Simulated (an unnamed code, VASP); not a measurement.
# AlGaAs2 (CuAu-ordered zincblende type (invented)) in two plane-wave programs, part 3 of 3

Aim: how closely do two programs agree when they are given the same cell, functional and k mesh? The cell is generated by rule, not measured, and may not be a known phase. The cell is taken from a series of runs on this material, whose earlier steps may have relaxed, scaled, displaced or heated it; both programs get it as it stands.

VASP 6.6.1 and the unnamed code.

So far: The structure; the unnamed code: zone-centre phonons, PBEsol; VASP: zone-centre phonons, PBEsol.

**3. VASP: zone-centre phonons, PBEsol (continued)**

Level of this step: PBEsol; plane waves and PAW (Al, Ga_d, As); invented cell (VASP).

Numbers of over 12 decimals in the logs are rounded to 6 here.

Parts of OUTCAR (step 3):

```text
ion  position               nearest neighbor table
   1  0.000  0.000  0.000-   3 2.45   4 2.45   3 2.45   4 2.45
   2  0.500  0.500  0.500-   3 2.45   4 2.45   4 2.45   3 2.45
   3  0.000  0.500  0.250-   1 2.45   1 2.45   2 2.45   2 2.45
   4  0.500  0.000  0.750-   1 2.45   1 2.45   2 2.45   2 2.45

  LATTYP: Found a simple tetragonal cell.
 ALAT       =     4.0097788811
 C/A-ratio  =     1.4121118645

 Subroutine GETGRP returns: Found  8 space group operations
 (whereof  8 operations were pure point group operations)

The static configuration has the point symmetry D_2d.

 Found     60 irreducible k-points:

   k-points           NKPTS =     60   k-points in BZ     NKDIM =     60   number of bands    NBANDS=     19

   dimension x,y,z NGX =    30 NGY =   30 NGZ =   42
   dimension x,y,z NGXF=    60 NGYF=   60 NGZF=   84

   ENCUT  =  500.0 eV  36.75 Ry    6.06 a.u.   7.31  7.31 10.32*2*pi/ulx,y,z

   NELECT =      26.0000    total number of electrons

 k-points in reciprocal lattice and weights: Automatic mesh
   0.00000000  0.00000000  0.00000000       0.003
   0.12500000  0.00000000  0.00000000       0.010
   0.25000000  0.00000000  0.00000000       0.010
   0.37500000  0.00000000  0.00000000       0.010
   0.50000000  0.00000000  0.00000000       0.005
   0.12500000  0.12500000  0.00000000       0.010
   0.25000000  0.12500000  0.00000000       0.021
   0.37500000  0.12500000  0.00000000       0.021
   0.50000000  0.12500000  0.00000000       0.010
[...]
0.50000000  0.37500000  0.50000000       0.010
   0.50000000  0.50000000  0.50000000       0.003

 average (electrostatic) potential at core
       1 -76.1589       2 -66.0891       3 -49.8633       4 -49.8633

[...]
4.009778881  0.000000000  0.000000000     0.249390310  0.000000000  0.000000000
     0.000000000  4.009778881  0.000000000     0.000000000  0.249390310  0.000000000
     0.000000000  0.000000000  5.662256332     0.000000000  0.000000000  0.176608041

 POSITION                                       TOTAL-FORCE (eV/Angst)
 -----------------------------------------------------------------------------------
      0.00000      0.00000      0.00000         0.000000      0.000000      0.000000
      2.00489      2.00489      2.83113         0.000000     -0.000000      0.000000
      0.00000      2.00489      1.41461         0.000000      0.000000      0.008249
      2.00489      0.00000      4.24765         0.000000      0.000000     -0.008249
 -----------------------------------------------------------------------------------
    total drift:                                0.000000      0.000000      0.000000

 MACROSCOPIC STATIC DIELECTRIC TENSOR (including local field effects in DFT)
 ------------------------------------------------------
          12.702448     0.000000     0.000000
          -0.000000    12.702448     0.000000
          -0.000000     0.000000    11.957952
 ------------------------------------------------------

 PIEZOELECTRIC TENSOR (including local field effects)  for field in x, y, z        (C/m^2)
          XX          YY          ZZ          XY          YZ          ZX
  --------------------------------------------------------------------------------
  x     0.00000    -0.00000     0.00000     0.00000     0.00000     0.74824
  y     0.00000    -0.00000     0.00000     0.00000    -0.74824     0.00000
  z     0.73338    -0.73338     0.00000     0.00000     0.00000     0.00000

 BORN EFFECTIVE CHARGES (including local field effects) (in |e|, cummulative output)
 ---------------------------------------------------------------------------------
 ion    1
    1     2.00449     0.00000     0.00000
    2     0.00000     2.00449     0.00000
    3     0.00000     0.00000     2.11250
 ion    2
    1     2.26766     0.00000    -0.00000
    2     0.00000     2.26766    -0.00000
    3     0.00000     0.00000     2.21437
 ion    3
    1    -2.25334     0.00000     0.00000
    2     0.00000    -2.01880     0.00000
    3     0.00000     0.00000    -2.16343
 ion    4
    1    -2.01880     0.00000     0.00000
    2     0.00000    -2.25334     0.00000
    3     0.00000     0.00000    -2.16343

 Eigenvectors and eigenvalues of the dynamical matrix
 ----------------------------------------------------

   1 f  =   11.052575 THz    69.445374 2PiTHz  368.674203 cm-1    45.709755 meV
             X         Y         Z           dx          dy          dz
      0.000000  0.000000  0.000000     0.000000   -0.000000    0.934489
      2.004889  2.004889  2.831128     0.000000   -0.000000   -0.069800
      0.000000  2.004889  1.414606    -0.000000    0.000000   -0.246838
      2.004889  0.000000  4.247650    -0.000000    0.000000   -0.246838

   2 f  =   10.546156 THz    66.263451 2PiTHz  351.781892 cm-1    43.615376 meV
             X         Y         Z           dx          dy          dz
      0.000000  0.000000  0.000000    -0.210959    0.823358    0.000000
      2.004889  2.004889  2.831128    -0.020511    0.080052   -0.000000
      0.000000  2.004889  1.414606     0.018595   -0.498802   -0.000000
      2.004889  0.000000  4.247650     0.127802   -0.072574   -0.000000

   3 f  =   10.546156 THz    66.263451 2PiTHz  351.781892 cm-1    43.615376 meV
             X         Y         Z           dx          dy          dz
      0.000000  0.000000  0.000000     0.823358    0.210959   -0.000000
      2.004889  2.004889  2.831128     0.080052    0.020511   -0.000000
      0.000000  2.004889  1.414606    -0.072574   -0.127802    0.000000
      2.004889  0.000000  4.247650    -0.498802   -0.018595    0.000000

   4 f  =    7.440992 THz    46.753130 2PiTHz  248.204769 cm-1    30.773455 meV
             X         Y         Z           dx          dy          dz
      0.000000  0.000000  0.000000     0.000000   -0.000000   -0.131011
      2.004889  2.004889  2.831128    -0.000000    0.000000    0.844340
      0.000000  2.004889  1.414606     0.000000    0.000000   -0.367373
      2.004889  0.000000  4.247650    -0.000000   -0.000000   -0.367373

   5 f  =    7.432183 THz    46.697782 2PiTHz  247.910935 cm-1    30.737025 meV
             X         Y         Z           dx          dy          dz
      0.000000  0.000000  0.000000     0.003036   -0.069895    0.000000
      2.004889  2.004889  2.831128    -0.029736    0.684618   -0.000000
      0.000000  2.004889  1.414606     0.031162    0.098889    0.000000
      2.004889  0.000000  4.247650    -0.004295   -0.717462    0.000000

   6 f  =    7.432183 THz    46.697782 2PiTHz  247.910935 cm-1    30.737025 meV
             X         Y         Z           dx          dy          dz
      0.000000  0.000000  0.000000     0.069895    0.003036    0.000000
      2.004889  2.004889  2.831128    -0.684618   -0.029736   -0.000000
      0.000000  2.004889  1.414606     0.717462   -0.004295    0.000000
      2.004889  0.000000  4.247650    -0.098889    0.031162    0.000000

   7 f  =    6.392240 THz    40.163629 2PiTHz  213.222176 cm-1    26.436169 meV
             X         Y         Z           dx          dy          dz
      0.000000  0.000000  0.000000     0.000000    0.000000   -0.000000
      2.004889  2.004889  2.831128    -0.000000   -0.000000    0.000000
      0.000000  2.004889  1.414606     0.000000   -0.000000    0.707107
      2.004889  0.000000  4.247650     0.000000    0.000000   -0.707107

   8 f  =    2.456473 THz    15.434474 2PiTHz   81.939115 cm-1    10.159151 meV
             X         Y         Z           dx          dy          dz
      0.000000  0.000000  0.000000    -0.380768   -0.135539   -0.000000
      2.004889  2.004889  2.831128     0.462027    0.164464   -0.000000
      0.000000  2.004889  1.414606     0.393666   -0.217724   -0.000000
      2.004889  0.000000  4.247650    -0.611649    0.140130   -0.000000

   9 f  =    2.456473 THz    15.434474 2PiTHz   81.939115 cm-1    10.159151 meV
             X         Y         Z           dx          dy          dz
      0.000000  0.000000  0.000000    -0.135539    0.380768   -0.000000
      2.004889  2.004889  2.831128     0.164464   -0.462027   -0.000000
      0.000000  2.004889  1.414606     0.140130    0.611649    0.000000
      2.004889  0.000000  4.247650    -0.217724   -0.393666    0.000000

  10 f/i=    0.001205 THz     0.007570 2PiTHz    0.040186 cm-1     0.004982 meV
             X         Y         Z           dx          dy          dz
      0.000000  0.000000  0.000000    -0.036956   -0.328578    0.000000
      2.004889  2.004889  2.831128    -0.059465   -0.528708    0.000000
      0.000000  2.004889  1.414606    -0.061630   -0.547499    0.000000
      2.004889  0.000000  4.247650    -0.061578   -0.547957    0.000000

  11 f/i=    0.001205 THz     0.007570 2PiTHz    0.040186 cm-1     0.004982 meV
             X         Y         Z           dx          dy          dz
      0.000000  0.000000  0.000000     0.328578   -0.036956    0.000000
      2.004889  2.004889  2.831128     0.528708   -0.059465    0.000000
      0.000000  2.004889  1.414606     0.547957   -0.061578    0.000000
      2.004889  0.000000  4.247650     0.547499   -0.061630    0.000000

  12 f/i=    0.004916 THz     0.030889 2PiTHz    0.163984 cm-1     0.020331 meV
             X         Y         Z           dx          dy          dz
      0.000000  0.000000  0.000000     0.000000   -0.000000   -0.331008
      2.004889  2.004889  2.831128     0.000000   -0.000000   -0.531242
      0.000000  2.004889  1.414606     0.000000   -0.000000   -0.551460
      2.004889  0.000000  4.247650     0.000000   -0.000000   -0.551460

 MACROSCOPIC STATIC DIELECTRIC TENSOR IONIC CONTRIBUTION
 ------------------------------------------------------
           1.997876     0.000000     0.000000
           0.000000     1.997876    -0.000000
           0.000000    -0.000000     2.036549
 ------------------------------------------------------

 ELASTIC MODULI CONTR FROM IONIC RELAXATION (kBar)
 Direction    XX          YY          ZZ          XY          YZ          ZX
 --------------------------------------------------------------------------------
 XX        -221.9682    219.5199      1.2122      0.0000     -0.0000     -0.0000
 YY         219.5199   -221.9682      1.2122      0.0000      0.0000      0.0000
 ZZ           1.2122      1.2122     -1.2003      0.0000      0.0000      0.0000
 XY           0.0000      0.0000      0.0000      0.0000      0.0000      0.0000
 YZ          -0.0000      0.0000      0.0000      0.0000   -201.5658      0.0000
 ZX          -0.0000      0.0000      0.0000      0.0000      0.0000   -228.5087
 --------------------------------------------------------------------------------

 PIEZOELECTRIC TENSOR IONIC CONTR  for field in x, y, z        (C/m^2)
          XX          YY          ZZ          XY          YZ          ZX
  --------------------------------------------------------------------------------
  x    -0.00000     0.00000     0.00000     0.00000     0.00000    -0.62800
  y     0.00000    -0.00000     0.00000     0.00000     0.58803    -0.00000
  z    -0.62927     0.62927     0.00000     0.00000    -0.00000    -0.00000
```

The dielectric response converges more slowly with the mesh than energies do, so tensor and charges may still move on a finer one.

**4. Comparison**

Known differences besides the potentials themselves: fixed occupations in the unnamed code, narrow Gaussian smearing in VASP; VASP's response is taken on the typed mesh, the unnamed code refines its own for the field response alone; the data sets hold 46 valence electrons in the unnamed code (on its default PAW (the set named soft_2) files) and 26 in VASP; the cutoff is 420 eV in the unnamed code and 500 eV in VASP; the unnamed code makes its cores anew for this functional, VASP keeps those of its PBE data sets. Total energies have different zeros and are not compared.

Compared:

```csv
quantity,unnamed code,VASP,difference
ε∞ xx,11.52,12.70,-9.27 %
ε∞ yy,11.52,12.70,-9.27 %
ε∞ zz,11.49,11.96,-3.87 %
Born charge of Al1 (mean of the diagonal) (e),2.05,2.04,+0.01
Born charge of Ga2 (mean of the diagonal) (e),2.23,2.25,-0.02
Born charge of As3 (mean of the diagonal) (e),-2.14,-2.15,+0.01
optical mode 1 to 2 (cm⁻¹),82.4,81.9,+0.59 %
optical mode 3 (cm⁻¹),212.6,213.2,-0.31 %
optical mode 4 to 5 (cm⁻¹),247.0,247.9,-0.36 %
optical mode 6 (cm⁻¹),247.2,248.2,-0.39 %
optical mode 7 to 8 (cm⁻¹),349.6,351.8,-0.61 %
optical mode 9 (cm⁻¹),367.1,368.7,-0.42 %
```

Modes are paired by rising frequency, not by their patterns, so a pair may set unlike modes beside each other; they are those without the splitting of longitudinal modes.

**5. Summary of results**

```yaml
difference_in_eps_infinity_xx_zone_centre_phonons_pbesol: -9.3 %
```

In words: The difference in ε∞ xx is -9.3 % (zone-centre phonons, PBEsol), beyond the 5 % picked in this series as the mark of a large difference. The data sets hold unlike numbers of valence electrons (46 in the unnamed code and 26 in VASP), so part of the differences comes from the potentials. What causes the difference of the zone-centre phonons, PBEsol pair stays open here. Such differences can come from data sets, numerical settings and the points named under the comparisons, not from the functional's error against experiment.

Run times and hardware (PBEsol, AlGaAs2, 4 atoms, k-mesh 8×8×6), on shared hosts:

| program | run | cutoff | hardware | wall time |
| --- | --- | --- | --- | --- |
| VASP | DFPT phonons and dielectric response | 500 eV | 2 MPI ranks of AMD EPYC 7R43 (Zen 3) | not given |
| unnamed code | DFPT phonons | 420 eV | 2 threads of AMD EPYC 9R45 (Zen 5) | 1.8 min |

**Rerun: too coarse a k mesh for the dielectric tensor**

The dielectric tensor of VASP's phonon run of AlGaAs2 at PBEsol comes from a 8×8×6 mesh. It converges far more slowly with the k mesh than the energy does, because the transitions with the least energy weigh most and often lie in a small part of the zone. VASP doesn't warn of that, so only denser meshes can show it.

The rerun has a denser mesh (without the modes, to save time). Changes to INCAR:

```diff
-IBRION = 8
-KPAR = 2
+KPAR = 1
```

KPOINTS:

```
Automatic mesh
0
Gamma
24 24 18
0 0 0
```

VASP rounds the bands to 32 for these ranks. The runs of the test:

| run | k mesh | ε∞ xx | ε∞ zz | Born charge xx of the first As (e) |
| --- | --- | --- | --- | --- |
| first run | 8×8×6 | 12.702 | 11.958 | -2.253 |
| the same again | 8×8×6 | 12.702 | 11.958 | -2.253 |
| test | 12×12×9 | 11.707 | 11.505 | -2.179 |
| test | 16×16×12 | 11.529 | 11.444 | -2.168 |
| rerun | 24×24×18 | 11.476 | 11.429 | -2.165 |

The last two rows agree within 0.053 in ε∞ and 0.003 e, so these results are converged in this setting to about that. The first run was on 2 MPI ranks of AMD EPYC 7R43 (Zen 3), shared host. The new runs used another build of VASP 6.6.1, on 16 MPI ranks of AMD EPYC (Zen 3) in a virtual machine, shared host.

ε∞ xx goes from 12.702 to 11.476 (-9.7 %), ε∞ zz goes from 11.958 to 11.429 (-4.4 %) and the Born charge xx of the first As goes from -2.253 to -2.165 e (-3.9 %). The new values replace the first ones. The other numbers above are still those of the first settings.

Beside the unnamed code, whose run is unchanged and keeps its own mesh (differences are the unnamed code less VASP):

| quantity | unnamed code | VASP, first | VASP, rerun | difference, first | difference, rerun |
| --- | --- | --- | --- | --- | --- |
| ε∞ xx | 11.525 | 12.702 | 11.476 | -1.178 | +0.049 |
| ε∞ zz | 11.495 | 11.958 | 11.429 | -0.463 | +0.066 |
| mean Born charge of the first Al (e) | 2.051 | 2.040 | 2.029 | +0.011 | +0.022 |
| mean Born charge of the first Ga (e) | 2.225 | 2.250 | 2.217 | -0.025 | +0.009 |
| mean Born charge of the first As (e) | -2.138 | -2.145 | -2.123 | +0.007 | -0.015 |

The rerun lies closer to the unnamed code in some rows, and farther from it in others.

[Lines on the potential files, build, host, timing and source positions are cut from VASP's logs without a mark.]

[Logs are printed without paths, hosts, clocks, repeated set-up lines and the standing remarks that a program may print on its own settings, such as how far it seeks lower states.]

[Hosts, paths, dates, database ids (printed as entryN), source tags and the programs' standing remarks are cut or masked in the printed files.]
